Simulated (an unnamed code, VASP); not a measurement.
## TePb in two plane-wave programs

One calculation is typed for both programs; each brings its own data sets. How far apart do they land? The cell is taken from a series of runs on this material, whose earlier steps may have relaxed, scaled, displaced or heated it; both programs get it as it stands.

Calculated with the unnamed code; plane waves, with VASP 6.6.1 beside it; LDA.

### Step 1. The starting structure

The cell holds 4 atoms: 2 Pb and 2 Te. Its edges and angles: a = 4.509 Å, b = 4.509 Å, c = 30.260 Å, α = 90.0°, β = 90.0°, γ = 90.0°. Vacuum lies along c.

### Step 2. The unnamed code: zone-centre phonons, LDA

The unnamed code runs on its PAW soft_1 files.

Second derivatives magnify differences that forces hide, and they need a tight electronic threshold.

input.yaml reads:

```yaml
crystal:
  lattice:
    - [3.1883516062, 3.1883516062, 0.0]
    - [-3.1883516062, 3.1883516062, 0.0]
    - [0.0, 0.0, 30.25999444]
  atoms:
    - { symbol: Pb, position: [0.0, 0.0, 0.2243523221] }
    - { symbol: Pb, position: [0.5, 0.5, 0.3119993957] }
    - { symbol: Te, position: [0.5, 0.5, 0.2138542847] }
    - { symbol: Te, position: [0.0, 0.0, 0.3224974331] }
  periodic: [true, true, false]
kpoints:
  mp_grid: { grid: [8, 8, 1] }
hamiltonian:
  xc: lda
  pseudopotentials: { kind: paw, paw: { folder: soft_1 }, xc_functional: pbe }
scf:
  occupations: { method: fixed }
output:
  eigenvalues: true
phonons:
  method: dfpt
  dielectric: false
  qmesh: [4, 4, 1]
  temperatures: { t_max: 1000, t_step: 50 }
  qpath:
    path: [[0.0, 0.0, 0.0], [0.0, 0.5, 0.0], [0.5, 0.5, 0.0], [0.0, 0.0, 0.0]]
    npoints: 10
```

Started as:

```console
> dft run input.yaml --threads 4 --pin off --max-ram 16384MiB --backend cpu --events-out ev --progress --plain --runs-dir out
```

Numbers of over 12 decimals in the logs are rounded to 6 here.

Log:

```text
Warning: crystal.symmetry: narrowed to the stabiliser of the run's FFT grids — unitary ops 16 → 8. A phonons.method: dfpt run fills in the rows of the dynamical matrix that it does not solve by its symmetry operations, which is exact only for operations that map its FFT grids onto themselves: filled in by any other, the frequencies could depend on the order in which like atoms are typed, or, by more than the grids' own error, on where the crystal sits among the grids' points. Excluded: 8 operations. The run can therefore solve more perturbations, solve them on more k-points, or both, and cost more. [rest of the remark cut]
Engine: dft, aarch64-unknown-linux-gnu
Pseudopotentials: kind: paw
Pseudopotential: Pb, paw, valence charge 14, recommended cutoff 420 eV (normal), soft_1/Pb.paw
Pseudopotential: Te, paw, valence charge 16, recommended cutoff 420 eV (normal), soft_1/Te.paw
Functional definition: SPW92
  exchange = slater_x
  correlation = pw_c
Crystal: 4 atoms, lattice volume = 615.221 Å³
Basis set: ecut = 420 eV, 12077 PW (Γ), exchange–correlation on 64×64×432 points (8 copies of the dense FFT grid, shifted against one another)
Bands: 36, of which v1, the nominal top of the filled ones, is band 30 counted from 1 (29 counted from 0)
Symmetry: 16 space group operations
k-points: 15 of 64 (irreducible under 8 space group operations)
Non-local potential: Pb, projectors of the file, l = 0: 2, l = 1: 2, l = 2: 2, l = 3: 1
Non-local potential: Te, projectors of the file, l = 0: 2, l = 1: 2, l = 2: 2, l = 3: 1
PAW form: soft (Blöchl's): semilocal exchange-correlation on the pseudo side does not see the compensation charge
PAW frozen core: Pb, regenerated for the run's functional, and the local potential with it (the file was generated under x = pbe(κ = 0.804, μ = 0.219515), c = pbe(β = 0.066725))
PAW frozen core: Te, regenerated for the run's functional, and the local potential with it (the file was generated under x = pbe(κ = 0.804, μ = 0.219515), c = pbe(β = 0.066725))
PAW one-centre angular grid: Pb, 590 points (default); XC on 64 Gauss nodes
PAW one-centre angular grid: Te, 590 points (default); XC on 64 Gauss nodes
Initial density: superposition of atomic densities (neutral atoms: chi_scale 0, normalization atom)
Initial wavefunctions: pseudopotential atomic-orbital guess
Functional: x = slater, c = lda
iter 1 solved again at ethr=1.85e-3 eV; its pass at ethr=3.10e-3 eV (dr2=1.11e0 eV) is discarded
SCF iter   1: F=—  HF=-36863.983173 eV  |F-HF|=—  |Δ(HF+E_count)|=         —  Δρ=8.37e-3  dr2=1.12e0  ethr=1.85e-3  ⟨swp⟩=1.3  Hψ=3202  notcnv=0  defer=49
preconditioner: auto → Resta (q_TF=auto, 1.851 Å⁻¹)  ε∞=1.5  [insulator: Δε(μ)=1.491 eV  Ē_g=13.682 eV  n_scr=60 (ndim 8)  ℏωp=9.5 eV  f_vac=0.742  ε∞_Penn≈1.5  vacuum switching on, ρ_ref=1.4e-2 e/Å³]
SCF iter   2: F=—  HF=-36863.640462 eV  |F-HF|=—  |Δ(HF+E_count)|=   3.43e-1  Δρ=2.94e-3  dr2=5.85e-2  ethr=1.85e-3  ⟨swp⟩=3.9  Hψ=890  notcnv=0  defer=56
SCF iter   3: F=—  HF=-36863.627497 eV  |F-HF|=—  |Δ(HF+E_count)|=   1.30e-2  Δρ=1.32e-3  dr2=1.22e-2  ethr=9.74e-5  ⟨swp⟩=3.9  Hψ=1335  notcnv=0  defer=60
SCF iter   4: F=—  HF=-36863.625879 eV  |F-HF|=—  |Δ(HF+E_count)|=   1.62e-3  Δρ=4.34e-4  dr2=2.20e-3  ethr=2.03e-5  ⟨swp⟩=4.2  Hψ=1232  notcnv=0  defer=60
SCF iter   5: F=—  HF=-36863.625402 eV  |F-HF|=—  |Δ(HF+E_count)|=   4.76e-4  Δρ=1.51e-4  dr2=1.77e-4  ethr=3.67e-6  ⟨swp⟩=3.9  Hψ=1181  notcnv=0  defer=60
SCF iter   6: F=—  HF=-36863.625382 eV  |F-HF|=—  |Δ(HF+E_count)|=   2.05e-5  Δρ=5.16e-5  dr2=2.34e-5  ethr=2.95e-7  ⟨swp⟩=3.5  Hψ=1075  notcnv=0  defer=59
SCF iter   7: F=—  HF=-36863.625376 eV  |F-HF|=—  |Δ(HF+E_count)|=   5.71e-6  Δρ=1.62e-5  dr2=2.17e-6  ethr=3.90e-8  ⟨swp⟩=3.1  Hψ=904  notcnv=0  defer=59
SCF iter   8: F=—  HF=-36863.625505 eV  |F-HF|=—  |Δ(HF+E_count)|=   1.29e-4  Δρ=3.18e-6  dr2=6.36e-8  ethr=3.62e-9  ⟨swp⟩=3.4  Hψ=1149  notcnv=0  defer=58
SCF iter   9: F=—  HF=-36863.625505 eV  |F-HF|=—  |Δ(HF+E_count)|=   4.36e-9  Δρ=1.09e-6  dr2=6.17e-9  ethr=1.06e-10  ⟨swp⟩=3.4  Hψ=1229  notcnv=0  defer=58
SCF iter  10: F=—  HF=-36863.625505 eV  |F-HF|=—  |Δ(HF+E_count)|=   1.86e-9  Δρ=2.04e-7  dr2=3.41e-10  ethr=1.03e-11  ⟨swp⟩=2.2  Hψ=979  notcnv=0  defer=58
SCF iter  11: F=—  HF=-36863.625505 eV  |F-HF|=—  |Δ(HF+E_count)|=  5.82e-11  Δρ=3.64e-8  dr2=1.04e-11  ethr=1.00e-12  ⟨swp⟩=3.1  Hψ=934  notcnv=0  defer=58
SCF iter  12: F=-36863.625505 eV  HF=-36863.625505 eV  |F-HF|=5.09e-11  |Δ(HF+E_count)|=  6.55e-11  Δρ=1.28e-8  dr2=8.79e-13  ethr=1.00e-12  ⟨swp⟩=31.5  Hψ=5266  notcnv=0
SCF 1 converged in 12 iterations: F = -36863.625505 eV  dr2 = 8.79e-13
  greatest PAW one-centre occupation: 0.999 electrons in one spin orbital (limit 2), on the Te atom at site 3 (counted from 0), in its partial waves of l = 2
NSCF: frozen V_eff on 15 k-points
NSCF: frozen V_eff on 21 k-points
DFPT response loops at q = (0, 0, 0) (fractional): preconditioner auto → none (the input reference at scf.mixing.eps_inf says where Resta's filter doesn't serve); β = 0.50; Broyden in place of MSR1
NSCF: frozen V_eff on 128 k-points
DFPT response loops at q = (0, 0.25, 0) (fractional): mixed as the last ones told, above
NSCF: frozen V_eff on 68 k-points
DFPT response loops at q = (0, -0.5, 0) (fractional): mixed as the last ones told, above
NSCF: frozen V_eff on 72 k-points
DFPT response loops at q = (0.25, 0.25, 0) (fractional): mixed as the last ones told, above
NSCF: frozen V_eff on 128 k-points
DFPT response loops at q = (0.25, -0.5, 0) (fractional): mixed as the last ones told, above
NSCF: frozen V_eff on 42 k-points
DFPT response loops at q = (-0.5, -0.5, 0) (fractional): mixed as the last ones told, above
SCF converged after 12 iterations
Free energy (F): -36863.625505 eV
Harris-Foulkes:  -36863.625505 eV  (|F-HF|=5.09e-11)
Internal energy: -36863.625505 eV  (E = F + TS)
E sigma→0 (E₀):  -36863.625505 eV
Fermi energy:    -4.656776 eV
--- Per-component energies (eV) ---
  E_band       = -1430.337154
  E_kinetic    = 933.742910
  E_local      = -97360.153424  (includes V_loc(G=0)·N_el)
  E_nonlocal   = 762.491585
  E_hartree    = 48027.850424
  E_xc         = -653.341322
  E_vxc        = -483.425031  (∫ρ·V_xc dr)
  E_paw        = -29215.145520  (= ΣΔE_a)
  E_vpaw       = -1338.694167  (= ΣTr[D̂ρ^β])
  E_aug_tail   = 0.000131  (compensation charges beyond the density's cutoff)
  E_ewald      = 40639.727675
  E_core_change = 1.202036  (= ΣΔE_core)
  E_smearing   = -0.000000  (= −TS)
  E_closure    = 0.000000  (closes the sum)
  Σ components = -36863.625505   (vs F -36863.625505, Δ=0.00e0)
--- Band table (eV; the first three rows and the last of 15) ---
  k-point 0: bands = [... 26 lower, -7.2838, -6.2240, -6.2240, -5.5418, -2.8125, -1.0782 (-1.0782°), -0.7329 (-0.7339°), -0.2669, ... 2 higher]
  k-point 1: bands = [... 26 lower, -7.0692, -6.1070, -5.9101, -5.5692, -2.9192, -1.0516 (-1.0516°), -0.8902 (-0.8902°), -0.8668 (-0.8668°), ... 2 higher]
  k-point 2: bands = [... 26 lower, -6.5623, -5.7890, -5.7085, -5.2649, -3.0948, -2.3019, -2.0413, -1.2848, ... 2 higher]
  k-point 14: bands = [... 26 lower, -7.8392, -7.8392, -6.2844, -6.2844, -1.6602, -1.6602, -0.9069, -0.9069, ... 2 higher]
  ° read free of the cell's end (the report's vacuum.weakly_bound_levels)
--- Phonons (Γ-DFPT): 8 representative perturbations + reference (Σ response iterations 29) ---
  ASR residual: 3.400e-4 → 0.000e0 eV/Å²; symmetrization residual: 2.102e-4 eV/Å²
  The last average, over the group as it would stand without the narrowing to the FFT grids, took up to 1.106e-4 eV/Å² of the zone centre's force constants
  ASR residual per site (eV/Å²): 3.40e-4 2.09e-4 1.84e-4 1.24e-4
  Γ frequencies (cm⁻¹): 0.00 0.00 0.00 34.36 34.36 45.17 51.41 51.41 79.71 79.71 114.15 133.34
--- Phonons (arbitrary-q DFPT): 6 irreducible q on the 4×4×1 mesh ---
  q = [0.0000, 0.0000, 0.0000] (star 1, of the zone-centre solve; hermiticity 8.37e-5, symmetrization 3.26e-12, taken by the last average 2.20e-5): -0.00 0.00 0.00 34.36 34.36 45.17 51.41 51.41 79.71 79.71 114.15 133.34
  q = [0.0000, 0.2500, 0.0000] (star 4, 8 solved perturbations in 416 linear systems a pass and spin channel, the states on 64 of 64 k-point pairs; hermiticity 5.05e-5, symmetrization 2.40e-10, taken by the last average 2.65e-5): 15.09 37.96 38.34 46.82 52.99 59.26 88.19 90.53 92.89 115.44 119.18 130.13
  q = [0.0000, -0.5000, 0.0000] (star 2, 8 solved perturbations in 236 linear systems a pass and spin channel, the states on 34 of 64 k-point pairs; hermiticity 6.84e-5, symmetrization 3.81e-9, taken by the last average 2.04e-5): 30.67 30.67 56.63 56.63 78.28 78.28 98.35 98.35 106.03 106.03 124.36 124.36
  q = [0.2500, 0.2500, 0.0000] (star 4, 12 solved perturbations on 36 of 64 k-point pairs; hermiticity 6.14e-5, symmetrization 1.03e-9, taken by the last average 2.61e-5): 19.94 23.90 38.69 41.50 65.56 70.52 71.95 81.46 100.16 102.21 118.65 126.73
  q = [0.2500, -0.5000, 0.0000] (star 4, 8 solved perturbations in 416 linear systems a pass and spin channel, the states on 64 of 64 k-point pairs; hermiticity 3.40e-5, symmetrization 9.22e-11, taken by the last average 2.62e-5): 28.63 28.63 45.87 45.87 58.49 58.49 90.12 90.12 97.74 97.74 122.83 122.83
  q = [-0.5000, -0.5000, 0.0000] (star 1, 8 solved perturbations in 144 linear systems a pass and spin channel, the states on 21 of 64 k-point pairs; hermiticity 9.33e-5, symmetrization 1.22e-9, taken by the last average 4.42e-5): 27.76 27.76 30.53 30.53 43.18 43.18 76.44 76.44 83.70 83.70 120.16 120.16
  sum rule: each row above includes the acoustic sum rule's correction from the zone centre's row sums; it moved no ω² by more than (0.67 cm⁻¹)²
  mesh force constants: q→R imaginary residual 1.23e-18; ASR residual 3.400e-4 → 0.000e0 eV/Å²; symmetrization residual 8.882e-16 eV/Å²
  interpolated dispersion: 31 rows × 12 modes
  density of states and harmonic sums: on the 16×16×1 q-mesh, interpolated from the force constants of a 4×4×1 supercell (no non-analytic term)
  largest difference from the sums on the solved wave vectors: F 6.43e-2 eV, S 7.94e-5 and C_V 1.51e-5 eV/K
  zero-point energy: 0.054020 eV/cell   skipped modes (ω ≤ 0): 3   left out of the sums: 9.77e-4 of the cell's modes: C_V's classical limit lies that fraction below 3 k_B per atom; for a crystal, a wire or a layer, F and S can be off by more, and a phonons.interpolated_qmesh denser along its periods is the remedy for the sampling
```

Run time: 22 min. Hardware: 4 threads of Arm Neoverse V1, shared host; peak memory 3.5 GiB.

[end of part 1 of 3]

[Lines on the potential files, build, host, timing and source positions are cut from VASP's logs without a mark.]

[Logs are printed without paths, hosts, clocks, repeated set-up lines and the standing remarks that a program may print on its own settings, such as how far it seeks lower states.]

[Hosts, paths, dates, database ids (printed as entryN), source tags and the programs' standing remarks are cut or masked in the printed files.]

[VASP runs that did not converge can be left out without a line of their own.]
